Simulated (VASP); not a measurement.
# NaTlS2: G0W0 quasiparticle levels with LDA

NaTlS2:

```
Na S Tl
1.0
     4.10449    0.00000    0.00000
     0.00000    4.10449    0.00000
     0.00000    0.00000    6.63894
Na S Tl
1 2 1
Direct
  0.00000 0.00000 0.00000
  0.00000 0.50000 0.27087
  0.50000 0.00000 0.72913
  0.50000 0.50000 0.50000
```

```
Program                         : VASP 6.6.1
Task                            : G0W0 quasiparticle levels
Functional                      : LDA
Potentials or basis             : VASP PAW LDA potentials, release 64 (Na_sv_GW, S_GW, Tl_d_GW)
Cutoff                          : 500 eV
k mesh                          : 4 × 4 × 2
Occupations                     : gaussian, width 0.01 eV
Spin                            : no spin polarisation
Dipole correction               : no
GW scheme                       : G0W0
GW iterations                   : 1
Cutoff of the response function : 140
Frequency points                : 48
Empty bands                     : 420
Further INCAR settings          : ALGO = EVGW0; EDIFF = 1e-08; NBANDS = 438
```

```yaml
Quasiparticle_gap: 2.43 eV
Least_direct_quasiparticle_gap: 2.43 eV
Band_gap_of_the_starting_levels_on_the_mesh: 0.61 eV
Least_direct_gap_of_the_starting_levels_on_the_mesh: 0.61 eV
```

It took 43 min on 1 thread of Intel(R) Xeon(R) Platinum 8488C (Sapphire Rapids), on a shared host, peak memory 2.4 GiB.

Caveat: the k points lie up to 0.47 Å⁻¹ apart; screening cutoff and mesh are small and nothing is extrapolated, so the quasiparticle values aren't converged; spin-orbit coupling is left out, which moves the levels of the heavy elements.

A closer look at the VASP input:

There is a warning in the output of the VASP run above:

```
Automatic setting of frequency mesh for GW failed. Frequency mesh
properly not suitable for determining QP energies. Consider
increasing number of kpoints.
```

The frequency grid, with NOMEGA = 48 and OMEGAMAX left to VASP, is too coarse for a Kohn–Sham gap of 0.61 eV. The warning speaks of k-points, but it appears when OMEGAMAX/NOMEGA is more than about half the Kohn–Sham gap, and a denser frequency grid ends it on the same k mesh.

So the calculation was run again with these lines in the INCAR, all else as before:

```
NOMEGA = 112
OMEGAMAX = 30
```

The warning no longer appears. A third run, with NOMEGA = 208, tests whether that is enough.

|  | first run | second run | third run |
| --- | --- | --- | --- |
| quasiparticle gap (eV) | 2.43 | 1.57 | 1.50 |

The coarse grid made the gap 0.86 eV wider than the second run's. Refining further moves it by only 0.07 eV, so about 1.50 eV is the value to keep from these settings. The k mesh, the bands and the response cutoff are unchanged, so this says nothing about their convergence.

All runs used VASP 6.6.1, the later ones in a build with local bug fixes that don't change this comparison. The second took 31 min on one core of an Intel Xeon 6975P-C, on a shared host.

The calculation was launched with:

```sh
cat potpaw_LDA.64/Na_sv_GW/POTCAR potpaw_LDA.64/S_GW/POTCAR potpaw_LDA.64/Tl_d_GW/POTCAR > POTCAR
cp INCAR.step1 INCAR
mpirun -np 1 vasp_std > vasp.out
cp INCAR.step2 INCAR
mpirun -np 1 vasp_std > vasp.out
cp INCAR.step3 INCAR
mpirun -np 1 vasp_std > vasp.out
```
